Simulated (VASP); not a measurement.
# RhSI in VASP: a series of runs, part 2 of 2

VASP 6.6.1. Earlier steps stand in the parts before.

## 4. Relaxation of cell and atoms, PBE

This run uses another cell than the first one.

File INCAR:

```
PREC     = Accurate       # precision mode
ENCUT    = 600            # plane-wave cutoff, eV
EDIFF    = 1E-6           # SCF threshold, eV
ISMEAR   = -1             # smearing method
SIGMA    = 0.05           # smearing width, eV
LREAL    = False          # projectors in reciprocal space
LASPH    = True           # aspherical terms in the spheres
NELM     = 100            # most SCF steps
ALGO     = Normal         # electronic algorithm
ISIF     = 3              # what is computed and relaxed
LWAVE    = False          # write WAVECAR
LCHARG   = False          # write CHGCAR
LDIPOL   = True         
IDIPOL   = 3            
DIPOL    = 0.5 0.5 0.505
GGA      = PE             # functional
IBRION   = 2              # ionic algorithm
NSW      = 70             # ionic steps
EDIFFG   = -0.02          # ionic threshold
```

File KPOINTS:

```
Automatic mesh
0
Gamma
  8 8 1
```

File POSCAR:

```
RhSI
1.0
    3.6884926200      0.0000000000      0.0000000000
   -1.8461263600      3.1932421300      0.0000000000
    0.0000000000      0.0000000000     18.6622653900
I Rh S
1 1 1
Direct
    0.3358981600      0.6641018400      0.4258965100
    0.0000000000      0.0000000000      0.5158854200
    0.6665658100      0.3334341900      0.5741034900
```

Potentials or basis: VASP PAW PBE potentials, release 64 (I, Rh_pv, S).

Started as:

```console
$ cat potpaw_PBE.64/I/POTCAR potpaw_PBE.64/Rh_pv/POTCAR potpaw_PBE.64/S/POTCAR > POTCAR
$ mpirun -np 1 vasp_std > vasp.out
```

OUTCAR:

```text
PREC = Accurate
   ENCUT = 600
   EDIFF = 1E-6
   ISMEAR = -1
   LREAL = False
   LASPH = True
   NELM = 100
   ISIF = 3
   GGA = PE
   IBRION = 2
   NSW = 70
   EDIFFG = -0.02

 ion  position               nearest neighbor table
   1  0.336  0.664  0.426-   2 2.71   2 2.71   2 2.73
   2  0.000  0.000  0.516-   3 2.39   3 2.39   3 2.39   1 2.71   1 2.71   1 2.73
   3  0.667  0.333  0.574-   2 2.39   2 2.39   2 2.39

  LATTYP: Found a base centered orthorhombic cell.
 ALAT       =     3.6866120947
 B/A-ratio  =     1.7332287245
 C/A-ratio  =     5.0621722358

  Lattice vectors:

 A1 = (   3.6884926200,   0.0000000000,   0.0000000000)
 A2 = (  -1.8461263600,   3.1932421300,   0.0000000000)
 A3 = (   0.0000000000,   0.0000000000,  18.6622653900)

Analysis of symmetry for initial positions (statically):
=====================================================================
 Subroutine PRICEL returns:
 Original cell was already a primitive cell.

 Routine SETGRP: Setting up the symmetry group for a
 base centered orthorhombic supercell.

 Subroutine GETGRP returns: Found  2 space group operations
 (whereof  2 operations were pure point group operations)
 out of a pool of  8 trial point group operations.

The static configuration has the point symmetry C_1h.

Analysis of symmetry for dynamics (positions and initial velocities):
=====================================================================
 Subroutine PRICEL returns:
 Original cell was already a primitive cell.

 Routine SETGRP: Setting up the symmetry group for a
 base centered orthorhombic supercell.

 Subroutine GETGRP returns: Found  2 space group operations
 (whereof  2 operations were pure point group operations)
 out of a pool of  8 trial point group operations.

The dynamic configuration has the point symmetry C_1h.

 Subroutine INISYM returns: Found  2 space group operations
 (whereof  2 operations are pure point group operations),
 and found     1 'primitive' translations

----------------------------------------------------------------------------------------

                                     Primitive cell

  volume of cell :     219.8088

  direct lattice vectors                    reciprocal lattice vectors
     3.688492620  0.000000000  0.000000000     0.271113461  0.156740293  0.000000000
    -1.846126360  3.193242130  0.000000000     0.000000000  0.313161345  0.000000000
     0.000000000  0.000000000 18.662265390     0.000000000  0.000000000  0.053584063

  length of vectors
     3.688492620  3.688492624 18.662265390     0.313161345  0.313161345  0.053584063

  position of ions in fractional coordinates (direct lattice)
     0.335898160  0.664101840  0.425896510
     0.000000000  0.000000000  0.515885420
     0.666565810  0.333434190  0.574103490

  ion indices of the primitive-cell ions
   primitive index   ion index
                 1           1
                 2           2
[... 65 lines left out ...]
   LSORBIT =      F    spin-orbit coupling
   LASPH  =      T    aspherical Exc in radial PAW
   ENCUT  =  600.0 eV  44.10 Ry    6.64 a.u.   7.37  7.37 37.27*2*pi/ulx,y,z
   NELM   =    100;   NELMIN=  2; NELMDL= -5     # of ELM steps
   EDIFF  = 0.1E-05   stopping-criterion for ELM
   LREAL  =      F    real-space projection
   EDIFFG = -.2E-01   stopping-criterion for IOM
   NSW    =     70    number of steps for IOM
   IBRION =      2    ionic relax: 0-MD 1-quasi-New 2-CG
   NFREE  =      1    steps in history (QN), initial steepest desc. (CG)
   ISIF   =      3    stress and relaxation
   ISYM   =      2    0-nonsym 1-usesym 2-fastsym
   POTIM  = 0.5000    time-step for ionic-motion
   TEBEG  =    0.0;   TEEND  =   0.0 temperature during run
   PSTRESS=    0.0 pullay stress
   NELECT =      28.0000    total number of electrons
   NUPDOWN=      -1.0000    fix difference up-down
   EMIN   =  10.00;   EMAX   =-10.00  energy-range for DOS
   EFERMI =   0.00;   METHOD = LEGACY
   ISMEAR =    -1;   SIGMA  =   0.05  broadening in eV -4-tet -1-fermi 0-gaus
   EFERMI_NEDOS =   21; number of points for ismear=-14 and -15
   IALGO  =     38    algorithm
   IMIX   =      4    mixing-type and parameters
     AMIX     =   0.40;   BMIX     =  1.00
     AMIX_MAG =   1.60;   BMIX_MAG =  1.00
  volume/ion in A,a.u.               =      73.27       494.45
  Fermi-wavevector in a.u.,A,eV,Ry     =   0.823719  1.556603  9.231732  0.678513
  Thomas-Fermi vector in A             =   1.935278
   LORBIT       =      0    0 simple, 1 ext, 2 COOP (PROOUT), +10 PAW based schemes
   GGA     = PE    functional components
   LHFCALC =     F    Hartree Fock is set to
   AEXX    =    0.0000 exact exchange contribution
   IVDW    =     0    specifies the selected vdW correction
   LEPSILON=     F    determine dielectric tensor
   LRPA    =     F    only Hartree local field effects (RPA)
 conjugate gradient relaxation of ions
 non-spin polarized calculation
  energy-cutoff  :      600.00
  volume of cell :      219.81
 maximum number of plane-waves:      7377
 NGX is ok and might be reduce to    30
   NGX = 15   NGY = 15   NGZ = 75

--------------------------------------- Ionic step        1  -------------------------------------------

 number of electron      27.9999995 magnetization

 dipolmoment           0.000000      0.000000      0.103581 electrons x Angstroem

 Free energy of the ion-electron system (eV)
  ---------------------------------------------------
  ext. energy  EPLUGINS =         0.00000000
  ---------------------------------------------------
  free energy    TOTEN  =       -13.53573240 eV

  energy without entropy =      -13.53382694  energy(sigma->0) =      -13.53477967

------------------------ aborting loop because EDIFF is reached ----------------------------------------

 vacuum level on the upper side and lower side of the slab       (xc-potential included)         0.669        -0.843

  FORCE on cell =-STRESS in cart. coord.  units (eV):
  Direction    XX          YY          ZZ          XY          YZ          ZX
  --------------------------------------------------------------------------------------
  -------------------------------------------------------------------------------------
  Total       -0.0787881      0.0202360      0.9839034      0.0856410     -0.0677857      0.1174885
  in kB       -0.5742832      0.1474996      7.1716307      0.6242333     -0.4940874      0.8563687
  external PRESSURE =       2.2482823 kB  Pullay stress =       0.0000000 kB
[... 92 lines left out ...]
  FREE ENERGIE OF THE ION-ELECTRON SYSTEM (eV)
  ---------------------------------------------------
  free  energy   TOTEN  =       -13.5511493151 eV

  energy  without entropy=      -13.5504976278  energy(sigma->0) =      -13.55082347

[... ionic steps 4 to 7 ...]

--------------------------------------- Ionic step        8  -------------------------------------------

 number of electron      28.0000006 magnetization

------------------------ aborting loop because EDIFF is reached ----------------------------------------
[... 69 lines left out ...]
--------------------------------------- Ionic step       10  -------------------------------------------

 number of electron      28.0000007 magnetization

 dipolmoment           0.000240     -0.000138      0.120994 electrons x Angstroem

 Free energy of the ion-electron system (eV)
  ---------------------------------------------------
  ext. energy  EPLUGINS =         0.00000000
  ---------------------------------------------------
  free energy    TOTEN  =       -13.56430123 eV

  energy without entropy =      -13.56366561  energy(sigma->0) =      -13.56398342

 E-fermi :  -1.2465     XC(G=0):  -3.7265

 val. band max:       -1.5247985785   @ k =   0.1250   0.0000   0.0000
 cond. band min:      -0.9812465182   @ k =   0.3750   0.2500   0.0000
 fundamental gap:      0.5435520603
 Fermi energy:        -1.2464906992

 k-point     1 :       0.0000    0.0000    0.0000
  band No.  band energies     occupation
      1     -47.9230      2.00000
      2     -47.9227      2.00000
      3     -47.7959      2.00000
      4     -15.8568      2.00000
      5     -14.3764      2.00000
      6      -6.7894      2.00000
[... 430 lines left out ...]
     17       2.7656      0.00000
     18       3.8103      0.00000

------------------------ aborting loop because EDIFF is reached ----------------------------------------

 vacuum level on the upper side and lower side of the slab       (xc-potential included)        -0.006        -0.006

  FORCE on cell =-STRESS in cart. coord.  units (eV):
  Direction    XX          YY          ZZ          XY          YZ          ZX
  --------------------------------------------------------------------------------------
  -------------------------------------------------------------------------------------
  Total        0.0295091      0.0347651      0.0068464      0.0045456      0.0010095     -0.0017496
  in kB        0.2158948      0.2543485      0.0500898      0.0332566      0.0073861     -0.0128006
  external PRESSURE =       0.1734444 kB  Pullay stress =       0.0000000 kB
[... 18 lines left out ...]
  FREE ENERGIE OF THE ION-ELECTRON SYSTEM (eV)
  ---------------------------------------------------
  free  energy   TOTEN  =       -13.5643012253 eV

  energy  without entropy=      -13.5636656103  energy(sigma->0) =      -13.56398342

 reached required accuracy - stopping structural energy minimisation

 vacuum level on the upper side and lower side of the slab         3.621         3.570
```

Run time: 12 min. Hardware: 1 thread of Intel Xeon 6975P-C (Granite Rapids), shared host; peak memory 0.46 GiB.

What came out:

```
Free energy                           : -13.5643 eV
Relaxed cell                          : a = 3.627 Å, b = 3.627 Å, c = 19.231 Å, α = 90.24°, β = 89.76°, γ = 120.02°
Space group after relaxing (to 0.1 Å) : P3m1 (No. 156)
Energy gained by relaxing             : 9.5 meV/atom
Ionic steps                           : 10
Largest force after relaxing          : 0.012 eV/Å
Band gap on the k mesh                : 0.54 eV (least direct gap 1.26 eV)
```

Forces on the atoms (eV/Å):
```
I    0.004 -0.002 -0.012
Rh  -0.008  0.004  0.003
S    0.004 -0.002  0.009
```

Step by step:
```csv
step,energy change (eV),largest force (eV/Å),pressure (GPa),volume (Å³)
1,0.0000,0.5963,0.22,219.81
2,-0.0145,0.1800,-0.39,223.07
3,-0.0154,0.0563,-0.26,222.31
4,-0.0214,0.1897,0.08,219.33
5,-0.0215,0.1974,0.10,219.17
6,-0.0259,0.1403,0.05,219.17
7,-0.0271,0.1144,0.03,219.17
8,-0.0284,0.0626,-0.02,219.17
9,-0.0285,0.0396,0.03,218.89
10,-0.0286,0.0124,0.02,218.99
```

Final structure:
```
I Rh S
1.0
     3.62662    0.00030    0.00771
    -1.81490    3.13983   -0.00771
     0.03815   -0.02201   19.23088
I Rh S
1 1 1
Direct
  0.33519 0.66481 0.42389
  0.00078 0.99923 0.51617
  0.66650 0.33350 0.57583
```

Caveat: the relaxation moved the vacuum too, so the length across it says nothing of the material; spin-orbit coupling is left out, which moves the levels of the heavy elements.

## 5. Summary

```csv
task,cell,k mesh,cutoff (eV),smearing,gap on the mesh (eV),largest force (eV/Å)
single point,"a = 3.627, b = 3.627, c = 29.332 Å, angles 90.0, 90.0, 120.0°, 3 atoms, atomic positions A",8 × 8 × 1,520,fermi-dirac 0.05 eV,0.53,0.02
single point,"a = 3.627, b = 3.627, c = 29.332 Å, angles 90.0, 90.0, 120.0°, 3 atoms, atomic positions A",9 × 9 × 1,520,gaussian 0.01 eV,0.47,0.01
relaxation of cell and atoms,"relaxed from a = 3.688, b = 3.688, c = 18.662 Å, angles 90.0, 90.0, 120.0°, 3 atoms, atomic positions B",8 × 8 × 1,600,fermi-dirac 0.05 eV,0.54,0.01
```

Alike in all rows: level PBE; potentials or basis VASP PAW PBE potentials, release 64 (I, Rh_pv, S); no spin polarisation.

Caveats: spin-orbit coupling is left out, which moves the levels of the heavy elements; the relaxation moved the vacuum too, so the length across it says nothing of the material (at least some runs).

Absolute energies hang on the potentials; compare differences alone.

Checking the settings:

There is a fault in the input of one of the VASP runs behind these results (RhSI, PBE, 8×8×1 mesh). ISIF = 3 relaxes the whole cell, including the vector across the vacuum. That length has no physical value to relax to, so the relaxed volume means nothing, and if the vacuum shrinks the periodic images begin to interact. Only the in-plane vectors should relax.

So the calculation was run again with this line in the INCAR, and nothing else changed:

```
LATTICE_CONSTRAINTS = .TRUE. .TRUE. .FALSE.
```

|  | first run | second run |
| --- | --- | --- |
| length of the vector across the vacuum (Å) | 19.231 | 18.662 |
| relaxed length of the first cell vector (Å) | 3.627 | 3.624 |
| relaxed length of the second cell vector (Å) | 3.627 | 3.624 |
| gap on the k mesh (eV) | 0.54 | 0.54 |

The first run's third vector and volume are artefacts of the relaxation. The in-plane vectors differ by up to 0.003 Å between the runs.

Both runs used VASP 6.6.1, the later one in a build with local bug fixes that don't change this comparison. The second took 8.3 min on one core of an Intel Xeon 6975P-C, on a shared host.
